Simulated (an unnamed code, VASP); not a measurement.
## Sn3As in VASP and in the unnamed code

File INCAR:

```
SYSTEM = Sn3As
PREC = Accurate
ENCUT = 600
EDIFF = 1E-6
ISMEAR = 0
SIGMA = 0.1
LREAL = .False.
LASPH = .True.
NELM = 60
ALGO = Normal
ISIF = 3
LWAVE = .False.
LCHARG = .False.
GGA = PE
IBRION = 2
NSW = 90
EDIFFG = -0.04
```

Contents of KPOINTS:

```
Automatic mesh
0
Gamma
  4 4 4
  0 0 0
```

POSCAR

```
Sn3As
1.0
    0.0000000000      3.9484394600      3.9484394600
    3.9484394600      0.0000000000      3.9484394600
    3.9484394600      3.9484394600      0.0000000000
Sn As
3 1
Direct
    0.7500000000      0.7500000000      0.7500000000
    0.5000000000      0.5000000000      0.5000000000
    0.2500000000      0.2500000000      0.2500000000
    0.0000000000      0.0000000000      0.0000000000
```

Input for the unnamed code:

```yaml
crystal:
  lattice:
    - [0.0, 3.94843946, 3.94843946]
    - [3.94843946, 0.0, 3.94843946]
    - [3.94843946, 3.94843946, 0.0]
  atoms:
    - { symbol: Sn, position: [0.75, 0.75, 0.75] }
    - { symbol: Sn, position: [0.5, 0.5, 0.5] }
    - { symbol: Sn, position: [0.25, 0.25, 0.25] }
    - { symbol: As, position: [0.0, 0.0, 0.0] }
basis:
  ecutwfc: 420
kpoints:
  mp_grid: { grid: [4, 4, 4] }
hamiltonian:
  xc: pbe
scf:
  occupations: { method: gaussian, width: 0.1 }
  lower_state_search: "off"
output:
  forces: true
  stress: true
  eigenvalues: true
relax:
  adjacent_minimum: "off"
  f_tol: 0.04
  max_steps: 70
  cell: { stress_tol: 0.4 }
```

Alike in both runs: task relaxation of cell and atoms; functional PBE; k mesh 4 × 4 × 4; occupations gaussian, width 0.1 eV; no spin polarisation.

```csv
,VASP,unnamed code
version,VASP 6.6.1,unnamed code
potentials or method,"VASP PAW PBE potentials, release 64 (Sn_d, As), cutoff 600 eV","scalar-relativistic, plane waves, PAW"
valence electrons in the cell,47,57
```

|  | VASP | unnamed code | unnamed code less VASP |
| --- | --- | --- | --- |
| gap on the k mesh at the Fermi level, each at its own relaxed structure (eV) | none | none | - |
| relaxed volume (Å³/atom) | 24.73 | 24.65 | -0.087 |
| relaxed cell length with the largest relative difference (Å) | 5.191 | 5.185 | -0.0061 |

A gap of «none» marks a metal or a gap that the smearing closes. VASP's potentials hold 47 valence electrons a cell and the unnamed code's 57, so a difference there can come from the potentials and not from the codes.

Noted on VASP's run: the volume moved by over 15 %; too few bands were computed for a metal, which may touch its energy and stress.

How long it took:

|  | VASP | unnamed code |
| --- | --- | --- |
| wall time | not given | 22 s |
| run on | 1 core | 1 thread |
| processor | virtual AMD Turin | Intel Xeon at 2.7 GHz |
| launch command | `mpirun -np 1 vasp_std > vasp.out` | `dft run input.yaml --threads 1 --pin off --max-ram 2560MiB --backend cpu --events-out ev --progress --plain --runs-dir out` |

Each time is that of a single run on a host shared with other jobs, which can slow it. The unnamed code's time covers its whole relaxation, of 5 steps. The unnamed code was a development build. These times show the scale of the cost.

Refining the calculation:

There is a warning in the output of the VASP run above:

```
Your highest band is occupied at some k-points! Unless you are
performing a calculation for an insulator or semiconductor, without
unoccupied bands, you have included TOO FEW BANDS!! Please increase
the parameter NBANDS in file INCAR to ensure that the highest band
is unoccupied at all k-points. It is always recommended to include
a few unoccupied bands to accelerate the convergence of
molecular-dynamics runs (even for insulators or semiconductors),
since the presence of unoccupied bands improves wavefunction
prediction and helps to suppress 'band-crossings'.
```

With 28 bands the highest one wasn't always empty. A run without an empty band can't tell whether further states should be occupied, and if they should, its results are off.

The run was repeated with this line in the INCAR, all else as before:

```
NBANDS = 40
```

The warning no longer appears.

|  | first run | second run |
| --- | --- | --- |
| relaxed volume per atom (Å³) | 24.73 | 24.74 |
| relaxed length of the first cell vector (Å) | 5.191 | 5.192 |

Here the values hardly move, which could only be known by checking.

Both runs used VASP 6.6.1, the later one in a build with local bug fixes.
